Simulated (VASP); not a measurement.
# AgPt3 (Pm-3m) in VASP: vibrations by perturbation theory with LDA

Aim: the vibrations by perturbation theory of AgPt3 with LDA.

All numbers are computed with VASP 6.6.1; they aren't measurements. Logs are shortened: lines on timing, memory, paths and dates and some standing lists are left out, and cuts for length are marked.

**1. The cell of the first run**

The structure is cubic, space group Pm-3m (No. 221). The conventional cell has a = 3.887 Å, b = 3.887 Å, c = 3.887 Å, α = 90.00°, β = 90.00°, γ = 90.00°. Within 3.6 Å of Ag (site symmetry m-3m) lie 12 Pt at 2.75 Å. Within 3.6 Å of Pt (site symmetry 4/mmm) lie 4 Ag at 2.75 Å and 8 Pt at 2.75 Å.

**2. Vibrations by perturbation theory, LDA (14.68 Å³/atom)**

The input, INCAR:

```
ALGO     = Normal         # electronic algorithm
EDIFF    = 1E-8           # SCF threshold, eV
ENCUT    = 520            # plane-wave cutoff, eV
GGA      = CA             # functional
IBRION   = 8              # ionic algorithm
ISIF     = 2              # what is computed and relaxed
ISMEAR   = -1             # smearing method
LASPH    = True           # aspherical terms in the spheres
LCHARG   = False          # write CHGCAR
LREAL    = False          # projectors in reciprocal space
LWAVE    = False          # write WAVECAR
NELM     = 100            # most SCF steps
NSW      = 1              # ionic steps
PREC     = Accurate       # precision mode
SIGMA    = 0.15           # smearing width, eV
```

The input, KPOINTS:

```
k-points
0
Gamma
  12 12 12
```

The input, POSCAR:

```
AgPt3
1.0
    3.8869565307      0.0000000000      0.0000000000
    0.0000000000      3.8869565307      0.0000000000
    0.0000000000      0.0000000000      3.8869565307
Ag Pt
1 3
Direct
    0.0000000000      0.0000000000      0.0000000000
    0.0000000000      0.5000000000      0.5000000000
    0.5000000000      0.0000000000      0.5000000000
    0.5000000000      0.5000000000      0.0000000000
```

Potentials or basis: VASP PAW LDA potentials, release 64 (Ag, Pt).

On the command line:

```sh
cat potpaw_LDA.64/Ag/POTCAR potpaw_LDA.64/Pt/POTCAR > POTCAR
mpirun -np 1 vasp_std > vasp.out
```

OUTCAR:

```text
EDIFF = 1E-8
   ENCUT = 520
   GGA = CA
   IBRION = 8
   ISIF = 2
   ISMEAR = -1
   LASPH = True
   LREAL = False
   NELM = 100
   NSW = 1
   PREC = Accurate

 ion  position               nearest neighbor table
   1  0.000  0.000  0.000-   2 2.75   3 2.75   4 2.75   2 2.75   3 2.75   2 2.75   4 2.75   2 2.75
                             3 2.75   4 2.75   3 2.75   4 2.75
   2  0.000  0.500  0.500-   1 2.75   3 2.75   4 2.75   1 2.75   4 2.75   1 2.75   3 2.75   1 2.75
                             3 2.75   4 2.75   4 2.75   3 2.75
   3  0.500  0.000  0.500-   1 2.75   2 2.75   4 2.75   1 2.75   4 2.75   2 2.75   4 2.75   4 2.75
                             1 2.75   2 2.75   1 2.75   2 2.75
   4  0.500  0.500  0.000-   1 2.75   2 2.75   3 2.75   2 2.75   3 2.75   1 2.75   3 2.75   3 2.75
                             1 2.75   2 2.75   2 2.75   1 2.75

  LATTYP: Found a simple cubic cell.
 ALAT       =     3.8869565307

  Lattice vectors:

 A1 = (   3.8869565307,   0.0000000000,   0.0000000000)
 A2 = (   0.0000000000,   3.8869565307,   0.0000000000)
 A3 = (   0.0000000000,   0.0000000000,   3.8869565307)

Analysis of symmetry for initial positions (statically):
=====================================================================
 Subroutine PRICEL returns:
 Original cell was already a primitive cell.

 Routine SETGRP: Setting up the symmetry group for a
 simple cubic supercell.

 Subroutine GETGRP returns: Found 48 space group operations
 (whereof 48 operations were pure point group operations)
 out of a pool of 48 trial point group operations.

The static configuration has the point symmetry O_h .

Analysis of symmetry for dynamics (positions and initial velocities):
=====================================================================
 Subroutine PRICEL returns:
 Original cell was already a primitive cell.

[... 856 lines left out ...]
------------------------ aborting loop because EDIFF is reached ----------------------------------------

[... ionic steps 5 to 6 ...]

--------------------------------------- Ionic step        7  -------------------------------------------

------------------------ aborting loop because EDIFF is reached ----------------------------------------

--------------------------------------- Ionic step        8  -------------------------------------------

 Free energy of the ion-electron system (eV)
  ---------------------------------------------------
  ---------------------------------------------------
  free energy    TOTEN  =        -0.25603437 eV

  energy without entropy =       -0.25603437

------------------------ aborting loop because EDIFF is reached ----------------------------------------

 INTERNAL STRAIN TENSOR  FOR ION    2  DIRECTION 2   (eV/Angst):
 -----------------------------------------------------------------------------
     0.02250  0.00000  0.00000
     0.00000 -0.00030  0.00000
     0.00000  0.00000  0.01610

 INTERNAL STRAIN TENSOR FOR ION    4 for displacements in x,y,z  (eV/Angst):
          X           Y           Z          XY          YZ          ZX
  --------------------------------------------------------------------------------
  x     0.00000     0.00000     0.00000     0.00000     0.00000     0.00000
  y     0.00000     0.00000     0.00000     0.00000     0.00000     0.00000
  z     0.00000     0.00000     0.00000     0.00000     0.00000     0.00000

 SECOND DERIVATIVES (NOT SYMMETRIZED)
 ------------------------------------
               1X          1Y          1Z          2X          2Y          2Z          3X          3Y          3Z          4X          4Y          4Z
  1X   -12.806991   -0.000000    0.000000   -1.128615    0.000000    0.000000    6.967803    0.000000   -0.000000    6.967803   -0.000000   -0.000000
  1Y    -0.000000  -12.806991    0.000000    0.000000    6.967803   -0.000000    0.000000   -1.128615    0.000000   -0.000000    6.967803   -0.000000
  1Z    -0.000000   -0.000000  -12.806991   -0.000000   -0.000000    6.967803   -0.000000   -0.000000    6.967803    0.000000    0.000000   -1.128615
  2X    -1.124047   -0.000000    0.000000  -12.325312   -0.000000   -0.000000    6.724679    0.000000   -0.000000    6.724679   -0.000000    0.000000
  2Y     0.000000    6.969303    0.000000    0.000000  -13.027924    0.000000    0.000000    6.725658    0.000000    0.000000   -0.667037    0.000000
  2Z     0.000000    0.000000    6.969303    0.000000    0.000000  -13.027924    0.000000    0.000000   -0.667037    0.000000    0.000000    6.725658
  3X     6.969303    0.000000    0.000000    6.725658    0.000000    0.000000  -13.027924    0.000000    0.000000   -0.667037    0.000000    0.000000
  3Y    -0.000000   -1.124047    0.000000   -0.000000    6.724679   -0.000000   -0.000000  -12.325312   -0.000000   -0.000000    6.724679    0.000000
  3Z     0.000000    0.000000    6.969303    0.000000    0.000000   -0.667037    0.000000    0.000000  -13.027924    0.000000    0.000000    6.725658
  4X     6.969303    0.000000    0.000000    6.725658    0.000000    0.000000   -0.667037    0.000000    0.000000  -13.027924    0.000000    0.000000
  4Y     0.000000    6.969303    0.000000    0.000000   -0.667037    0.000000    0.000000    6.725658    0.000000    0.000000  -13.027924    0.000000
  4Z    -0.000000    0.000000   -1.124047    0.000000    0.000000    6.724679   -0.000000   -0.000000    6.724679    0.000000   -0.000000  -12.325312

 Eigenvectors and eigenvalues of the dynamical matrix
 ----------------------------------------------------

   1 f  =    6.590804 THz    41.411242 2PiTHz  219.845554 cm-1    27.257362 meV
             X         Y         Z           dx          dy          dz
      0.000000  0.000000  0.000000    -0.616414    0.334720    0.221721
      0.000000  1.943478  1.943478    -0.257132   -0.194291   -0.128699
      1.943478  0.000000  1.943478     0.357802    0.139626   -0.128699
      1.943478  1.943478  0.000000     0.357802   -0.194291    0.092489
[... 71 lines left out ...]
  12 f/i=    0.000687 THz     0.004314 2PiTHz    0.022904 cm-1     0.002840 meV
             X         Y         Z           dx          dy          dz
      0.000000  0.000000  0.000000     0.240493    0.310632    0.037319
      0.000000  1.943478  1.943478     0.323275    0.417612    0.050172
      1.943478  0.000000  1.943478     0.323318    0.417556    0.050172
      1.943478  1.943478  0.000000     0.323318    0.417612    0.050165

--------------------------------------------------------------------------------------------------------

 ELASTIC MODULI CONTR FROM IONIC RELAXATION (kBar)
 Direction    XX          YY          ZZ          XY          YZ          ZX
 --------------------------------------------------------------------------------
 XX           0.0000      0.0000      0.0000      0.0000      0.0000      0.0000
 YY           0.0000      0.0000      0.0000      0.0000      0.0000      0.0000
 ZZ           0.0000      0.0000      0.0000      0.0000      0.0000      0.0000
 XY           0.0000      0.0000      0.0000      0.0000      0.0000      0.0000
 YZ           0.0000      0.0000      0.0000      0.0000      0.0000      0.0000
 ZX           0.0000      0.0000      0.0000      0.0000      0.0000      0.0000
 --------------------------------------------------------------------------------
```

OSZICAR:

```text
N       E                     dE             d eps       ncg     rms          rms(c)
DAV:   1     0.270109112712E+03    0.27011E+03   -0.21232E+04  4048   0.165E+03
DAV:   2    -0.209429490612E+02   -0.29105E+03   -0.28540E+03  4824   0.364E+02
DAV:   3    -0.278312818123E+02   -0.68883E+01   -0.67977E+01  4304   0.588E+01
DAV:   4    -0.279072572099E+02   -0.75975E-01   -0.75769E-01  4456   0.573E+00
[... 57 lines left out ...]
RMM:   9    -0.256034986069E+00    0.39287E-05   -0.20692E-08 25517   0.374E-04    0.423E-05
RMM:  10    -0.256034687642E+00    0.29843E-06   -0.15981E-07 25519   0.801E-05    0.325E-05
RMM:  11    -0.256034426349E+00    0.26129E-06   -0.70117E-08 25213   0.402E-05    0.978E-06
RMM:  12    -0.256034368333E+00    0.58016E-07   -0.33447E-08 25745   0.263E-05    0.332E-06
RMM:  13    -0.256034368138E+00    0.19457E-09   -0.50019E-09 25554   0.822E-06    0.289E-06
 Linear response finished
```

stdout:

```text
POSCAR found type information on POSCAR AgPt
 POSCAR found :  2 types and       4 ions
 scaLAPACK will be used
 LDA part: xc-table for (Slater(with rela. corr.)+CA(PZ))
 , standard interpolation
 POSCAR, INCAR and KPOINTS ok, starting setup
 FFT: planning ... GRIDC
 FFT: planning ... GRID_SOFT
 FFT: planning ... GRID
[... 16 lines left out ...]

 Linear response reoptimize wavefunctions to high precision
 Linear response DOF=           3
 Linear response progress:
 first order change of Fermi-energy  -0.15037E-03
 force on displaced ion       1 direction 1 : -12.807  -0.000   0.000
 Linear response progress:
 first order change of Fermi-energy   0.57714E-03
 force on displaced ion       2 direction 1 : -12.325   0.000   0.000
 Linear response progress:
 first order change of Fermi-energy   0.82333E-04
 force on displaced ion       2 direction 2 :   0.000 -13.028   0.000
 Linear response finished
```

Run time: 37 min. Hardware: 1 thread of Oxide Virtual Turin-like, shared host; peak memory 0.95 GiB.

Results:

| Item | Value |
| --- | --- |
| Highest phonon frequency at Γ | 220 cm⁻¹ |

Phonon frequencies in cm⁻¹ (negative: imaginary):
```
              q point                                frequencies
(0.000, 0.000, 0.000)  0 0 0 131 131 131 142 142 142 220 220 220
```

Caveat: the cell stands under pressure or tension, which shifts response properties; spin-orbit coupling is left out, which moves the levels of the heavy elements.

Checking the settings:

The output of the VASP run above holds a warning:

```
Your highest band is occupied at some k-points! Unless you are
performing a calculation for an insulator or semiconductor, without
unoccupied bands, you have included TOO FEW BANDS!! Please increase
the parameter NBANDS in file INCAR to ensure that the highest band
is unoccupied at all k-points. It is always recommended to include
a few unoccupied bands to accelerate the convergence of
molecular-dynamics runs (even for insulators or semiconductors),
since the presence of unoccupied bands improves wavefunction
prediction and helps to suppress 'band-crossings'.
```

With 24 bands the highest one wasn't always empty. A run without an empty band can't tell whether further states should be occupied, and if they should, its results are off.

The run was repeated with this line in the INCAR, all else as before:

```
NBANDS = 34
```

The warning no longer appears.

|  | first run | second run |
| --- | --- | --- |
| lowest mode of the calculated cell (cm⁻¹) | 0 | 0 |
| highest mode of the calculated cell (cm⁻¹) | 220 | 220 |

Here the values hardly move, which could only be known by checking.

Both runs used VASP 6.6.1, the later one in a build with local bug fixes. The second took 25 min on one core of an Intel Xeon Platinum 8375C, on a shared host.
